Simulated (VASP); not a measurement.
# CdSe (R3m) in VASP: G0W0 quasiparticle levels with PBEsol

Aim: the G0W0 quasiparticle levels of CdSe with PBEsol.

Everything below comes from runs of VASP 6.6.1. Logs are shortened: lines on timing, memory, paths and dates and some standing lists are left out, and cuts for length are marked.

### 1 The cell of the first run

It takes space group R3m (No. 160, trigonal). The conventional cell has a = 4.344 Å, b = 4.344 Å, c = 10.440 Å, α = 90.00°, β = 90.00°, γ = 120.00°. Cd (site symmetry 3m) has 4 Se at 2.64 to 2.65 Å within 3.5 Å. Se (site symmetry 3m) has 4 Cd at 2.64 to 2.65 Å within 3.5 Å.

### 2 G0W0 quasiparticle levels, PBEsol

POSCAR reads:

```
CdSe
1.0
   -0.0385573958      3.0329264921      3.0329264921
    3.0329264921     -0.0385573958      3.0329264921
    3.0329264921      3.0329264921     -0.0385573958
Cd Se
1 1
Direct
   -0.0013282630     -0.0013282630     -0.0013282630
    0.2513282630      0.2513282630      0.2513282630
```

INCAR.step1 reads:

```
PREC = Accurate ; ENCUT = 500
EDIFF = 1E-8 ; ISMEAR = 0
SIGMA = 0.01 ; LREAL = False
LASPH = True ; NELM = 80
ALGO = Normal ; LWAVE = True
LCHARG = False ; GGA = PS
```

INCAR.step2 reads:

```
PREC = Accurate ; ENCUT = 500
EDIFF = 1E-8 ; ISMEAR = 0
SIGMA = 0.01 ; LREAL = False
LASPH = True ; NELM = 1
ALGO = Exact ; LWAVE = True
LCHARG = False ; GGA = PS
NBANDS = 138 ; LOPTICS = True
ISTART = 1
```

INCAR.step3 reads:

```
PREC = Accurate ; ENCUT = 500
EDIFF = 1E-8 ; ISMEAR = 0
SIGMA = 0.01 ; LREAL = False
LASPH = True ; ALGO = EVGW0
LWAVE = False ; LCHARG = False
GGA = PS ; NELMGW = 1
NBANDS = 138 ; ENCUTGW = 100.0
NOMEGA = 48 ; PRECFOCK = Fast
ISTART = 1 ; NBANDSGW = 17
```

KPOINTS reads:

```
Automatic mesh
0
Gamma
  3 3 3
```

Potentials or basis: VASP PAW PBE potentials, release 64 (Cd_GW, Se_GW).

Launch:

```bash
cat potpaw_PBE.64/Cd_GW/POTCAR potpaw_PBE.64/Se_GW/POTCAR > POTCAR
cp INCAR.step1 INCAR
mpirun -np 1 vasp_std > vasp.out
cp INCAR.step2 INCAR
mpirun -np 1 vasp_std > vasp.out
cp INCAR.step3 INCAR
mpirun -np 1 vasp_std > vasp.out
```

OUTCAR:

```text
PREC = Accurate
   ENCUT = 500
   EDIFF = 1E-8
   ISMEAR = 0
   LREAL = False
   LASPH = True
   GGA = PS
   NELMGW = 1
   ENCUTGW = 100.0
   PRECFOCK = Fast
   ISTART = 1

 ion  position               nearest neighbor table
   1  0.999  0.999  0.999-   2 2.64   2 2.65   2 2.65   2 2.65
   2  0.251  0.251  0.251-   1 2.64   1 2.65   1 2.65   1 2.65

  LATTYP: Found a trigonal (rhomboedric) cell.
 ALAT       =     4.2893790793
 COS(alpha) =     0.4872476913

  Lattice vectors:

 A1 = (  -0.0385573958,   3.0329264921,   3.0329264921)
 A2 = (   3.0329264921,  -0.0385573958,   3.0329264921)
 A3 = (   3.0329264921,   3.0329264921,  -0.0385573958)

Analysis of symmetry for initial positions (statically):
=====================================================================
 Subroutine PRICEL returns:
 Original cell was already a primitive cell.

 Routine SETGRP: Setting up the symmetry group for a
 trigonal (rhombohedral) supercell.

 Subroutine GETGRP returns: Found  6 space group operations
 (whereof  6 operations were pure point group operations)
 out of a pool of 12 trial point group operations.

The static configuration has the point symmetry C_3v.

Analysis of symmetry for dynamics (positions and initial velocities):
=====================================================================
 Subroutine PRICEL returns:
 Original cell was already a primitive cell.

 Routine SETGRP: Setting up the symmetry group for a
 trigonal (rhombohedral) supercell.

 Subroutine GETGRP returns: Found  6 space group operations
 (whereof  6 operations were pure point group operations)
 out of a pool of 12 trial point group operations.

The dynamic configuration has the point symmetry C_3v.

 Subroutine INISYM returns: Found  6 space group operations
 (whereof  6 operations are pure point group operations),
 and found     1 'primitive' translations

----------------------------------------------------------------------------------------

                                     Primitive cell

  volume of cell :      56.8616

[... 40 lines left out ...]

 Found      6 irreducible k-points:

 Following reciprocal coordinates:
            Coordinates               Weight
  0.000000  0.000000  0.000000      1.000000
  0.333333  0.000000  0.000000      6.000000
  0.333333  0.333333  0.000000      6.000000
 -0.333333  0.333333  0.000000      6.000000
  0.333333  0.333333  0.333333      2.000000
 -0.333333  0.333333  0.333333      6.000000
   k-points           NKPTS =      6   k-points in BZ     NKDIM =     27   number of bands    NBANDS=    138
   number of dos      NEDOS =    301   number of ions     NIONS =      2
   total plane-waves  NPLWV =  32768
   dimension x,y,z NGX =    32 NGY =   32 NGZ =   32
   dimension x,y,z NGXF=    64 NGYF=   64 NGZF=   64
   ions per type =               1   1
   NGX,Y,Z   is equivalent  to a cutoff of  12.40, 12.40, 12.40 a.u.
   NGXF,Y,Z  is equivalent  to a cutoff of  24.80, 24.80, 24.80 a.u.
 SYSTEM =  unknown system
   PREC   = accura    normal or accurate (medium, high low for compatibility)
   ISTART =      1    job   : 0-new  1-cont  2-samecut
   ICHARG =      0    charge: 1-file 2-atom 10-const
   ISPIN  =      1    spin polarized calculation?
   LNONCOLLINEAR =      F non collinear calculations
   LSORBIT =      F    spin-orbit coupling
   LASPH  =      T    aspherical Exc in radial PAW
   ENCUT  =  500.0 eV  36.75 Ry    6.06 a.u.   7.82  7.82  7.82*2*pi/ulx,y,z
   NELM   =     60;   NELMIN=  2; NELMDL=  0     # of ELM steps
   EDIFF  = 0.1E-07   stopping-criterion for ELM
   LREAL  =      F    real-space projection
   EDIFFG = 0.1E-06   stopping-criterion for IOM
   NSW    =      0    number of steps for IOM
   IBRION =     -1    ionic relax: 0-MD 1-quasi-New 2-CG
   NFREE  =      0    steps in history (QN), initial steepest desc. (CG)
   ISIF   =      0    stress and relaxation
   ISYM   =      3    0-nonsym 1-usesym 2-fastsym
   POTIM  = 0.5000    time-step for ionic-motion
   TEBEG  =    0.0;   TEEND  =   0.0 temperature during run
   PSTRESS=    0.0 pullay stress
   NELECT =      18.0000    total number of electrons
   NUPDOWN=      -1.0000    fix difference up-down
   EMIN   =  10.00;   EMAX   =-10.00  energy-range for DOS
   EFERMI =   0.00;   METHOD = LEGACY
   ISMEAR =     0;   SIGMA  =   0.01  broadening in eV -4-tet -1-fermi 0-gaus
   EFERMI_NEDOS =   21; number of points for ismear=-14 and -15
   IALGO  =     38    algorithm
   IMIX   =      4    mixing-type and parameters
     AMIX     =   0.40;   BMIX     =  1.00
     AMIX_MAG =   1.60;   BMIX_MAG =  1.00
  volume/ion in A,a.u.               =      28.43       191.86
  Fermi-wavevector in a.u.,A,eV,Ry     =   1.115731  2.108425 16.937277  1.244855
  Thomas-Fermi vector in A             =   2.252338
   LORBIT       =      0    0 simple, 1 ext, 2 COOP (PROOUT), +10 PAW based schemes
   GGA     = PS    functional components
   LHFCALC =     T    Hartree Fock is set to
   PRECFOCK=fast      Normal, Fast or Accurate (Low or Medium for compatibility)
   ENCUT4O =  -1.0   cutoff for four orbital integrals eV
   NKREDX  =     1    reduce k-point grid by
   NKREDY  =     1    reduce k-point grid by
   NKREDZ  =     1    reduce k-point grid by
   AEXX    =    1.0000 exact exchange contribution
   HFSCREEN=    0.0000 screening length (either q_TF or 0.3 A-1)
   HFSCREENC=   0.0000 screening length for correlation (either q_TF or 0.3 A-1)
   ENCUTFOCK=  -1.0 apply spherical cutoff to Coloumb kernel
   IVDW    =     0    specifies the selected vdW correction
   LEPSILON=     F    determine dielectric tensor
   LRPA    =     F    only Hartree local field effects (RPA)
   LRPAFORCE           =     F    calculate RPA forces
   ENCUTGW             = 100.0    cutoff for response function in eV
   ENCUTGWSOFT         =  80.0    soft cutoff for Coulomb kernel in GW response function in eV
   ENCUTLF             =  -1.0    cutoff for local field effects
   NELMGW              =     1    number of iterations in solving QP/BSE equation
   NELMHF              =     1    number of iterations in the inner HF iteration
   NKREDLFX            =     1    NKREDLFY  =   1   NKREDLFZ  =   1
 non-spin polarized calculation
 Gauss-broadening in eV      SIGMA  =   0.01
  energy-cutoff  :      500.00
  volume of cell :       56.86
 maximum number of plane-waves:      1454
  NGX = 18; NGY = 18; NGZ = 18
   NGX = 15   NGY = 15   NGZ = 15
 maximum number of plane-waves:       138
 NGX is ok and might be reduce to    14

 QP shifts <psi_nk| G(iteration)W_0 |psi_nk>: iteration 1
 for sc-GW calculations column KS-energies equals QP-energies in previous step
 and V_xc(KS)=  KS-energies - (<T + V_ion + V_H > + <T+V_H+V_ion>^1  + <V_x>^1)

 k-point   1 :       0.0000    0.0000    0.0000
  band No.  KS-energies  QP-energies   sigma(KS)   V_xc(KS)     V^pw_x(r,r')   Z            occupation Imag(sigma)

      1     -10.5616     -10.8216     -12.8609     -12.4589     -19.6653       0.6468       2.0000       1.0846
      2      -5.9919      -7.7258     -17.6947     -15.1744     -22.9114       0.6880       2.0000       0.3307
      3      -5.9919      -7.7258     -17.6947     -15.1744     -22.9114       0.6880       2.0000       0.3307
      4      -5.9839      -7.7199     -17.7180     -15.1951     -22.9397       0.6881       2.0000       0.3345
      5      -5.6295      -7.4603     -18.1179     -15.4768     -23.2115       0.6932       2.0000       0.2859
      6      -5.6295      -7.4603     -18.1179     -15.4768     -23.2115       0.6932       2.0000       0.2859
[... 101 lines left out ...]
      3      -5.8025      -7.5786     -17.9581     -15.3928     -23.1544       0.6924       2.0000       0.3238
      4      -5.6643      -7.4875     -18.0473     -15.4197     -23.1591       0.6939       2.0000       0.2947
      5      -5.6171      -7.4485     -18.1219     -15.4843     -23.2278       0.6943       2.0000       0.2878
      6      -5.1959      -6.8942     -17.9732     -15.5372     -23.0795       0.6972       2.0000       0.3252
[... 9 lines left out ...]
     16      15.7125      15.8318      -8.3764      -8.5368      -2.7501       0.7437       0.0000      -0.5040
     17      16.7027      16.7514      -8.1039      -8.1686      -2.5570       0.7518       0.0000      -0.5631
```

It took 90 s on 1 thread of AMD EPYC 9R45 (Zen 5), shared host; peak memory 0.54 GiB.

What came out:

| Quantity | Value |
| --- | --- |
| Quasiparticle gap | 1.01 eV |
| Least direct quasiparticle gap | 1.01 eV |
| Band gap of the starting levels on the mesh | 0.35 eV |
| Least direct gap of the starting levels on the mesh | 0.35 eV |

Caveat: the k points lie up to 0.59 Å⁻¹ apart; screening cutoff and mesh are small and nothing is extrapolated, so the quasiparticle values aren't converged.

A second look at the settings:

There is a warning in the output of the VASP run above:

```
Automatic setting of frequency mesh for GW failed. Frequency mesh
properly not suitable for determining QP energies. Consider
increasing number of kpoints.
```

The frequency grid, with NOMEGA = 48 and OMEGAMAX left to VASP, is too coarse for a Kohn–Sham gap of 0.35 eV. The warning speaks of k-points, but it appears when OMEGAMAX/NOMEGA is more than about half the Kohn–Sham gap, and a denser frequency grid ends it on the same k mesh.

The run was repeated with these lines in the INCAR, and nothing else changed:

```
NOMEGA = 192
OMEGAMAX = 30
```

The warning no longer appears. A third run, with NOMEGA = 288, tests whether that is enough.

|  | first run | second run | third run |
| --- | --- | --- | --- |
| quasiparticle gap (eV) | 1.01 | 1.00 | 0.99 |

Here the coarse grid did little harm: the three gaps lie within 0.02 eV. That could only be known by checking. The k mesh, the bands and the response cutoff are unchanged, so this says nothing about their convergence.

All runs used VASP 6.6.1, the later ones in a build with local bug fixes that don't change this comparison. The second took 78 s on one core of an Intel Xeon 6975P-C, on a shared host.
